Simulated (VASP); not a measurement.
# The low-index faces of Ir, part 2 of 5

Aim: compare the low-index faces of Ir at one level of theory.

VASP 6.6.1; PBE; plane waves and PAW (Ir).

So far. Step 3 (The bulk reference, job self-consistent run, k-mesh …): The run ends at a pressure of -0.76 GPa.

## 4. Surface relaxation, 7 atoms, face Ir(111)

System of this step: Ir(111). The cell holds 7 atoms: 7 Ir. Cell: a = 2.738 Å, b = 2.738 Å, c = 28.414 Å, α = 90.0°, β = 90.0°, γ = 60.0°. It derives from Ir. 7 layers of fcc Ir, cut at this functional's lattice. Vacuum lies along c.

All atoms relax at the fixed cell.

Input file INCAR:

```
SYSTEM = Ir
PREC = Normal
ENCUT = 320
EDIFF = 1E-05
NELM = 120
ISMEAR = 1
SIGMA = 0.15
LREAL = .FALSE.
ALGO = Fast
GGA = PE
NBANDS = 39
LASPH = .TRUE.
LORBIT = 11
LWAVE = .FALSE.
LCHARG = .FALSE.
KPAR = 4
IBRION = 2
NSW = 40
ISIF = 2
EDIFFG = -0.03
POTIM = 0.4
MAXMIX = 40
```

Input file POSCAR:

```
Ir
1.0
    2.7381945330      0.0000000000      0.0000000000
    1.3690972665      2.3713460261      0.0000000000
    0.0000000000      0.0000000000     28.4143588447
Ir
7
Direct
    0.0000000000      0.0000000000      0.2639510600
    0.3333333300      0.3333333300      0.3426340400
    0.6666666700      0.6666666700      0.4213170200
    0.0000000000      0.0000000000      0.5000000000
    0.3333333300      0.3333333300      0.5786829800
    0.6666666700      0.6666666700      0.6573659600
    0.0000000000      0.0000000000      0.7360489400
```

Input file KPOINTS:

```
Automatic mesh
0
Gamma
15 15 1
0 0 0
```

PAW data sets: Ir (PBE family, release 64).

The run is started by

```
> mpirun -np 4 vasp_std
```

Output:

```text
[banner, memory and clock lines left out]
running    4 mpi-ranks, on    1 nodes
 distrk:  each k-point on    1 cores,    4 groups
 distr:  one band on    1 cores,    1 groups

 POSCAR found type information on POSCAR Ir
 POSCAR found :  1 types and       7 ions
 LDA part: xc-table for (Slater+PW92), standard interpolation
 POSCAR, INCAR and KPOINTS ok, starting setup
 FFT: planning ... GRIDC
 FFT: planning ... GRID_SOFT
 FFT: planning ... GRID
 WAVECAR not read
 entering main loop
       N       E                     dE             d eps       ncg     rms          rms(c)
DAV:   1     0.494590818225E+03    0.49459E+03   -0.20893E+04  2130   0.101E+03
DAV:   2    -0.221289389104E+02   -0.51672E+03   -0.48281E+03  2240   0.397E+02
DAV:   3    -0.615798368553E+02   -0.39451E+02   -0.36002E+02  2919   0.970E+01
DAV:   4    -0.639135452835E+02   -0.23337E+01   -0.22474E+01  2764   0.232E+01
DAV:   5    -0.640798594556E+02   -0.16631E+00   -0.15577E+00  3013   0.372E+00    0.347E+01
RMM:   6    -0.629906305102E+02    0.10892E+01   -0.79665E+00  2174   0.204E+01    0.232E+01
RMM:   7    -0.124523493419E+03   -0.61533E+02   -0.90996E+01  3578   0.419E+01    0.626E+01
RMM:   8    -0.102293382754E+03    0.22230E+02   -0.32234E+01  2916   0.175E+01    0.501E+01
RMM:   9    -0.883706750110E+02    0.13923E+02   -0.21687E+01  2754   0.195E+01    0.378E+01
RMM:  10    -0.614301836371E+02    0.26940E+02   -0.33100E+01  2982   0.221E+01    0.147E+01
RMM:  11    -0.608602188103E+02    0.56996E+00   -0.37127E+00  2515   0.715E+00    0.105E+01
RMM:  12    -0.602370794717E+02    0.62314E+00   -0.15748E+00  2427   0.414E+00    0.657E+00
RMM:  13    -0.603344444167E+02   -0.97365E-01   -0.45390E-01  2759   0.178E+00    0.725E+00
RMM:  14    -0.602407585143E+02    0.93686E-01   -0.12749E-01  2570   0.114E+00    0.597E+00
RMM:  15    -0.602529014171E+02   -0.12143E-01   -0.30723E-02  2851   0.462E-01    0.609E+00
RMM:  16    -0.602183412711E+02    0.34560E-01   -0.18829E-02  2599   0.319E-01    0.522E+00
RMM:  17    -0.601390062056E+02    0.79335E-01   -0.26220E-01  3674   0.202E+00    0.345E+00
RMM:  18    -0.601212120734E+02    0.17794E-01   -0.20404E-02  2742   0.636E-01    0.267E+00
RMM:  19    -0.601049162287E+02    0.16296E-01   -0.10179E-02  2454   0.381E-01    0.186E+00
RMM:  20    -0.600938486181E+02    0.11068E-01   -0.19717E-02  2786   0.476E-01    0.101E+00
RMM:  21    -0.600906827236E+02    0.31659E-02   -0.14934E-02  2731   0.426E-01    0.453E-01
RMM:  22    -0.600898971565E+02    0.78557E-03   -0.19380E-03  2319   0.243E-01    0.349E-01
RMM:  23    -0.600894705589E+02    0.42660E-03   -0.10848E-03  2390   0.104E-01    0.297E-01
RMM:  24    -0.600885494378E+02    0.92112E-03   -0.63841E-04  2453   0.898E-02    0.148E-01
RMM:  25    -0.600883519989E+02    0.19744E-03   -0.52038E-04  2578   0.612E-02    0.829E-02
RMM:  26    -0.600883433206E+02    0.86783E-05   -0.22278E-04  2189   0.363E-02    0.715E-02
RMM:  27    -0.600883332468E+02    0.10074E-04   -0.92983E-05  1466   0.275E-02    0.317E-02
RMM:  28    -0.600883446225E+02   -0.11376E-04   -0.88600E-05  1469   0.243E-02    0.205E-02
RMM:  29    -0.600883444184E+02    0.20408E-06   -0.25348E-05  1237   0.198E-02
|                                                                             |
|           W    W    AA    RRRRR   N    N  II  N    N   GGGG   !!!           |
|           W    W   A  A   R    R  NN   N  II  NN   N  G    G  !!!           |
|           W    W  A    A  R    R  N N  N  II  N N  N  G       !!!           |
|           W WW W  AAAAAA  RRRRR   N  N N  II  N  N N  G  GGG   !            |
|           WW  WW  A    A  R   R   N   NN  II  N   NN  G    G                |
|           W    W  A    A  R    R  N    N  II  N    N   GGGG   !!!           |
|                                                                             |
|     Your highest band is occupied at some k-points! Unless you are          |
|     performing a calculation for an insulator or semiconductor, without     |
|     unoccupied bands, you have included TOO FEW BANDS!! Please increase     |
|     the parameter NBANDS in file INCAR to ensure that the highest band      |
|     is unoccupied at all k-points. It is always recommended to include      |
|     a few unoccupied bands to accelerate the convergence of                 |
|     molecular-dynamics runs (even for insulators or semiconductors),        |
|     since the presence of unoccupied bands improves wavefunction            |
|     prediction and helps to suppress 'band-crossings'.                      |
|                                                                             |

   1 F= -.60088344E+02 E0= -.60089523E+02  d E =-.600883E+02
 curvature:   0.00 expect dE= 0.000E+00 dE for cont linesearch  0.000E+00
 trial: gam= 0.00000 g(F)=  0.311E-01 g(S)=  0.000E+00 ort = 0.000E+00 (trialstep = 0.100E+01)
 search vector abs. value=  0.311E-01
 bond charge predicted
       N       E                     dE             d eps       ncg     rms          rms(c)
DAV:   1    -0.601041230397E+02   -0.15778E-01   -0.52589E+00  2148   0.915E+00    0.353E-01
RMM:   2    -0.601095090306E+02   -0.53860E-02   -0.57443E-02  2138   0.174E+00    0.657E-01
RMM:   3    -0.601118112259E+02   -0.23022E-02   -0.18342E-02  2521   0.727E-01    0.399E-01
RMM:   4    -0.601109440571E+02    0.86717E-03   -0.32472E-03  2400   0.320E-01    0.407E-01
RMM:   5    -0.601112912173E+02   -0.34716E-03   -0.37618E-03  2290   0.262E-01    0.422E-01
RMM:   6    -0.601097428382E+02    0.15484E-02   -0.12359E-03  2157   0.220E-01    0.186E-01
RMM:   7    -0.601095580397E+02    0.18480E-03   -0.15476E-03  2305   0.147E-01    0.930E-02
RMM:   8    -0.601097637489E+02   -0.20571E-03   -0.65042E-04  2525   0.861E-02    0.121E-01
RMM:   9    -0.601095957845E+02    0.16796E-03   -0.87010E-05  2017   0.485E-02    0.787E-02
RMM:  10    -0.601095778839E+02    0.17901E-04   -0.28650E-04  2599   0.754E-02    0.232E-02
RMM:  11    -0.601096483822E+02   -0.70498E-04   -0.58482E-05  1697   0.288E-02    0.197E-02
RMM:  12    -0.601097242521E+02   -0.75870E-04   -0.21476E-05  1298   0.242E-02    0.327E-02
RMM:  13    -0.601098085090E+02   -0.84257E-04   -0.19954E-05  1254   0.177E-02    0.232E-02
RMM:  14    -0.601098181839E+02   -0.96750E-05   -0.14244E-05  1235   0.220E-02
|                                                                             |
|           W    W    AA    RRRRR   N    N  II  N    N   GGGG   !!!           |
|           W    W   A  A   R    R  NN   N  II  NN   N  G    G  !!!           |
|           W    W  A    A  R    R  N N  N  II  N N  N  G       !!!           |
|           W WW W  AAAAAA  RRRRR   N  N N  II  N  N N  G  GGG   !            |
|           WW  WW  A    A  R   R   N   NN  II  N   NN  G    G                |
|           W    W  A    A  R    R  N    N  II  N    N   GGGG   !!!           |
|                                                                             |
|     Your highest band is occupied at some k-points! Unless you are          |
|     performing a calculation for an insulator or semiconductor, without     |
|     unoccupied bands, you have included TOO FEW BANDS!! Please increase     |
|     the parameter NBANDS in file INCAR to ensure that the highest band      |
|     is unoccupied at all k-points. It is always recommended to include      |
|     a few unoccupied bands to accelerate the convergence of                 |
|     molecular-dynamics runs (even for insulators or semiconductors),        |
|     since the presence of unoccupied bands improves wavefunction            |
|     prediction and helps to suppress 'band-crossings'.                      |
|                                                                             |

   2 F= -.60109818E+02 E0= -.60110748E+02  d E =-.214738E-01
[...]
|     Your highest band is occupied at some k-points! Unless you are          |
[... from here on, the cycles between the ionic steps are left out ...]
   3 F= -.60112873E+02 E0= -.60113700E+02  d E =-.245288E-01
[...]
|     Your highest band is occupied at some k-points! Unless you are          |
   4 F= -.60114459E+02 E0= -.60115357E+02  d E =-.158534E-02
   5 F= -.60114646E+02 E0= -.60115565E+02  d E =-.177253E-02
   6 F= -.60114582E+02 E0= -.60115542E+02  d E =-.170916E-02
   7 F= -.60114681E+02 E0= -.60115611E+02  d E =-.180796E-02
   8 F= -.60114672E+02 E0= -.60115616E+02  d E =-.179860E-02
   9 F= -.60114687E+02 E0= -.60115623E+02  d E =-.181343E-02
  10 F= -.60115343E+02 E0= -.60116273E+02  d E =-.655940E-03
  11 F= -.60116517E+02 E0= -.60117407E+02  d E =-.183006E-02
  12 F= -.60117549E+02 E0= -.60118371E+02  d E =-.286207E-02
  13 F= -.60116521E+02 E0= -.60117360E+02  d E =-.183393E-02
  14 F= -.60116829E+02 E0= -.60117681E+02  d E =-.214222E-02
  15 F= -.60116822E+02 E0= -.60117718E+02  d E =0.656020E-05
 trial-energy change:    0.000007  1 .order    0.000022   -0.000271    0.000316
 step:   1.3436(harm=  1.3436)  dis= 0.00164  next Energy=   -60.116892 (dE=-0.626E-04)
 bond charge predicted
       N       E                     dE             d eps       ncg     rms          rms(c)
DAV:   1    -0.601168786869E+02   -0.53760E-04   -0.39273E-02  2120   0.775E-01    0.506E-02
RMM:   2    -0.601168810635E+02   -0.23766E-05   -0.35125E-04  2117   0.140E-01    0.160E-02
RMM:   3    -0.601168951228E+02   -0.14059E-04   -0.86277E-05  2005   0.529E-02    0.162E-02
RMM:   4    -0.601168969781E+02   -0.18553E-05   -0.20408E-05  1135   0.267E-02
|                                                                             |
|           W    W    AA    RRRRR   N    N  II  N    N   GGGG   !!!           |
|           W    W   A  A   R    R  NN   N  II  NN   N  G    G  !!!           |
|           W    W  A    A  R    R  N N  N  II  N N  N  G       !!!           |
|           W WW W  AAAAAA  RRRRR   N  N N  II  N  N N  G  GGG   !            |
|           WW  WW  A    A  R   R   N   NN  II  N   NN  G    G                |
|           W    W  A    A  R    R  N    N  II  N    N   GGGG   !!!           |
|                                                                             |
|     Your highest band is occupied at some k-points! Unless you are          |
|     performing a calculation for an insulator or semiconductor, without     |
|     unoccupied bands, you have included TOO FEW BANDS!! Please increase     |
|     the parameter NBANDS in file INCAR to ensure that the highest band      |
|     is unoccupied at all k-points. It is always recommended to include      |
|     a few unoccupied bands to accelerate the convergence of                 |
|     molecular-dynamics runs (even for insulators or semiconductors),        |
|     since the presence of unoccupied bands improves wavefunction            |
|     prediction and helps to suppress 'band-crossings'.                      |
|                                                                             |

  16 F= -.60116897E+02 E0= -.60117770E+02  d E =-.681019E-04
 curvature:  -0.67 expect dE=-0.193E-04 dE for cont linesearch -0.653E-05
 trial: gam=-0.01453 g(F)=  0.288E-04 g(S)=  0.000E+00 ort = 0.301E-04 (trialstep = 0.260E+01)
 search vector abs. value=  0.279E-04
 reached required accuracy - stopping structural energy minimisation
```

It took 89 s on 4 MPI ranks of Intel Xeon 6975P-C (Granite Rapids), shared host; peak memory 0.78 GiB; 5.8 min of CPU time.

Parts of OUTCAR (step 4):

```text
  LATTYP: Found a hexagonal cell.
 ALAT       =     2.7381945330
 C/A-ratio  =    10.3770416974

 Subroutine GETGRP returns: Found 12 space group operations
 (whereof 12 operations were pure point group operations)

The static configuration has the point symmetry D_3d.

 Found     27 irreducible k-points:

   k-points           NKPTS =     27   k-points in BZ     NKDIM =     27   number of bands    NBANDS=     39

   dimension x,y,z NGX =    12 NGY =   12 NGZ =  126
   dimension x,y,z NGXF=    24 NGYF=   24 NGZF=  252

   ENCUT  =  320.0 eV  23.52 Ry    4.85 a.u.   3.99  3.99 41.44*2*pi/ulx,y,z

   NELECT =      63.0000    total number of electrons

 E-fermi :   3.0354

 k-point     1 :       0.0000    0.0000    0.0000
  band No.  band energies     occupation
    ...
     34       2.3388      2.00000
     35       2.3388      2.00000
     36       2.8179      2.05964
     37       2.9645      1.70903
     38       2.9646      1.70902
     39       3.0995      0.34489

 k-point     2 :       0.0667    0.0000    0.0000
  band No.  band energies     occupation
    ...
     34       2.2130      2.00000
     35       2.3112      2.00000
     36       2.3693      2.00000
     37       2.6947      2.00605
     38       2.9768      1.60827
     39       3.4641     -0.00040

  Total       -4.0384122     -4.0384122     -0.2002575     -0.0000000      0.0000000      0.0000000
  in kB      -35.0690607    -35.0690607     -1.7390111     -0.0000000      0.0000000      0.0000000
  external PRESSURE =     -23.9590442 kB  Pullay stress =       0.0000000 kB

  energy-cutoff  :      320.00
  volume of cell :      184.50
      direct lattice vectors                 reciprocal lattice vectors
     2.738194533  0.000000000  0.000000000     0.365204147 -0.210850713  0.000000000
     1.369097267  2.371346026  0.000000000     0.000000000  0.421701426  0.000000000
     0.000000000  0.000000000 28.414358845     0.000000000  0.000000000  0.035193474

 POSITION                                       TOTAL-FORCE (eV/Angst)
 -----------------------------------------------------------------------------------
      0.00000      0.00000      7.56049         0.000000     -0.000000     -0.016723
      1.36910      0.79045      9.74618        -0.000000     -0.000000     -0.009640
      2.73819      1.58090     11.96535         0.000000     -0.000000     -0.000022
      0.00000      0.00000     14.20718        -0.000000      0.000000     -0.000000
      1.36910      0.79045     16.44901        -0.000000     -0.000000      0.000022
      2.73819      1.58090     18.66818        -0.000000      0.000000      0.009640
      0.00000      0.00000     20.85387         0.000000      0.000000      0.016723
 -----------------------------------------------------------------------------------
    total drift:                                0.000000      0.000000      0.000000

  FREE ENERGIE OF THE ION-ELECTRON SYSTEM (eV)
  ---------------------------------------------------
  free  energy   TOTEN  =       -60.1168969781 eV

  energy  without entropy=      -60.1195149283  energy(sigma->0) =      -60.11776963

 total charge
# of ion       s       p       d       tot
------------------------------------------
    1        0.661   0.566   6.891   8.118
    2        0.660   0.717   6.944   8.322
    3        0.662   0.711   6.943   8.316
    4        0.659   0.704   6.943   8.306
    5        0.662   0.711   6.943   8.316
    6        0.660   0.717   6.944   8.322
    7        0.661   0.566   6.891   8.118
--------------------------------------------------
tot          4.626   4.693  48.499  57.818

[... 1 part as in an earlier step ...]

[... 7 further parts left out ...]
```

CONTCAR:

```
Ir
   1.00000000000000
     2.7381945330000002    0.0000000000000000    0.0000000000000000
     1.3690972665000001    2.3713460260999999    0.0000000000000000
     0.0000000000000000    0.0000000000000000   28.4143588447000006
  Ir
     7
Direct
     0.0000000000000000    0.0000000000000000    0.2660800082100676
     0.3333333300000021    0.3333333300000021    0.3430019415531882
     0.6666666699999979    0.6666666699999979    0.4211022202476877
     0.0000000000000000    0.0000000000000000    0.5000000000000000
     0.3333333300000021    0.3333333300000021    0.5788977797523053
     0.6666666699999979    0.6666666699999979    0.6569980584468116
     0.0000000000000000    0.0000000000000000    0.7339199917899324
```

The run keeps the 12 symmetry operations of its start, so it cannot find a distortion of lower symmetry.

Relaxation path:

```
step  energy less that of the first step (eV)  largest force (eV/Å)
   1                                   0.0000                0.4967
   2                                  -0.0215                0.2132
   3                                  -0.0245                0.1375
   4                                  -0.0261                0.0543
   5                                  -0.0263                0.0495
   6                                  -0.0262                0.1095
   7                                  -0.0263                0.0555
   8                                  -0.0263                0.0882
   9                                  -0.0263                0.0624
  10                                  -0.0270                0.0559
  11                                  -0.0282                0.0346
  12                                  -0.0292                0.0340
  13                                  -0.0282                0.0569
  14                                  -0.0285                0.0316
  15                                  -0.0285                0.0466
  16                                  -0.0286                0.0167
```

The atoms that moved most (Å):

```csv
atom,dx,dy,dz,length
Ir7,0.000,0.000,-0.060,0.060
Ir1,0.000,0.000,0.060,0.060
Ir2,0.000,0.000,0.010,0.010
Ir6,0.000,0.000,-0.010,0.010
Ir5,0.000,0.000,0.006,0.006
Ir3,0.000,0.000,-0.006,0.006
```

Final coordinates:

```
Ir
1.0
     2.73819    0.00000    0.00000
     1.36910    2.37135    0.00000
     0.00000    0.00000   28.41436
Ir
7
Cartesian
  0.0000 0.0000 7.5605
  1.3691 0.7904 9.7462
  2.7382 1.5809 11.9653
  0.0000 0.0000 14.2072
  1.3691 0.7904 16.4490
  2.7382 1.5809 18.6682
  0.0000 0.0000 20.8539
```

Numbers from this step:

* electronic cycles: 135
* electrons: 63
* free energy (TOTEN): -60.1169 eV
* energy at zero smearing: -60.1178 eV
* Fermi energy: 3.035 eV

The run ended after 16 ionic steps, 0.029 eV below its first step, once the forces on the free atoms met EDIFFG = -0.03.

The program warns that the highest band is occupied in this run, so too few bands may distort its numbers.

## A check: too few bands

The log of the relaxation in step 4 has this warning:

```text
 -----------------------------------------------------------------------------
|                                                                             |
|           W    W    AA    RRRRR   N    N  II  N    N   GGGG   !!!           |
|           W    W   A  A   R    R  NN   N  II  NN   N  G    G  !!!           |
|           W    W  A    A  R    R  N N  N  II  N N  N  G       !!!           |
|           W WW W  AAAAAA  RRRRR   N  N N  II  N  N N  G  GGG   !            |
|           WW  WW  A    A  R   R   N   NN  II  N   NN  G    G                |
|           W    W  A    A  R    R  N    N  II  N    N   GGGG   !!!           |
|                                                                             |
|     Your highest band is occupied at some k-points! Unless you are          |
|     performing a calculation for an insulator or semiconductor, without     |
|     unoccupied bands, you have included TOO FEW BANDS!! Please increase     |
|     the parameter NBANDS in file INCAR to ensure that the highest band      |
|     is unoccupied at all k-points. It is always recommended to include      |
|     a few unoccupied bands to accelerate the convergence of                 |
|     molecular-dynamics runs (even for insulators or semiconductors),        |
|     since the presence of unoccupied bands improves wavefunction            |
|     prediction and helps to suppress 'band-crossings'.                      |
|                                                                             |
 -----------------------------------------------------------------------------
```

With 39 bands, the top one holds electrons at some k points. With no empty band above it, the run can't tell whether further states should hold some too. If they should, the Fermi level and all that follows from it are off.

The rerun has more bands. Changes to INCAR:

```diff
-NBANDS = 39
+NBANDS = 64
```

Started by `mpirun -np 4 vasp_std`, it ends with:

```text
RMM:   3    -0.601165557237E+02   -0.38788E-03   -0.35582E-03  3496   0.227E-01    0.427E-02
RMM:   4    -0.601166626511E+02   -0.10693E-03   -0.10306E-03  4309   0.996E-02    0.323E-02
RMM:   5    -0.601166620455E+02    0.60561E-06   -0.95869E-06  2594   0.113E-02
   9 F= -.60116662E+02 E0= -.60117548E+02  d E =-.195887E-02
 curvature:  -3.46 expect dE=-0.275E-03 dE for cont linesearch -0.191E-03
 trial: gam=-0.19043 g(F)=  0.796E-04 g(S)=  0.000E+00 ort = 0.199E-03 (trialstep = 0.194E+01)
 search vector abs. value=  0.298E-04
 reached required accuracy - stopping structural energy minimisation
```

The runs of the test:

| run | bands | energy (eV) | Fermi energy (eV) | wall time |
| --- | --- | --- | --- | --- |
| first run | 39 | -60.1178 | 3.035 | 89 s |
| the same again | 39 | -60.1178 | 3.035 | 2.4 min |
| test | 56 | -60.1171 | 3.033 | 80 s |
| rerun | 64 | -60.1175 | 3.034 | 82 s |

The last step of the series changes these results by at most 0.002 eV, which is about how well the rerun is converged in this setting. The warning on the bands is gone from the rerun's log. The first run was on 4 MPI ranks of Intel Xeon 6975P-C (Granite Rapids), shared host. The new runs used another build of VASP 6.6.1, on 4 MPI ranks of AMD EPYC (Zen 3) in a virtual machine, shared host.

The energy goes from -60.1178 to -60.1175 eV and the Fermi energy goes from 3.035 to 3.034 eV. The other numbers above are still those of the first settings.

(Part 2 of 5 ends here.)

[Lines on the potential files, build, host, timing and source positions are cut from VASP's logs without a mark.]

[Logs are printed without paths, hosts, clocks, repeated set-up lines and the standing remarks that a program may print on its own settings, such as how far it seeks lower states.]

[Hosts, paths, dates, database ids (printed as entryN), source tags and the programs' standing remarks are cut or masked in the printed files.]

[Runs that stopped without an error message from VASP are left out.]

[In band tables of VASP the shares of atoms and orbitals are scaled to a sum of 1 inside the atoms' spheres.]
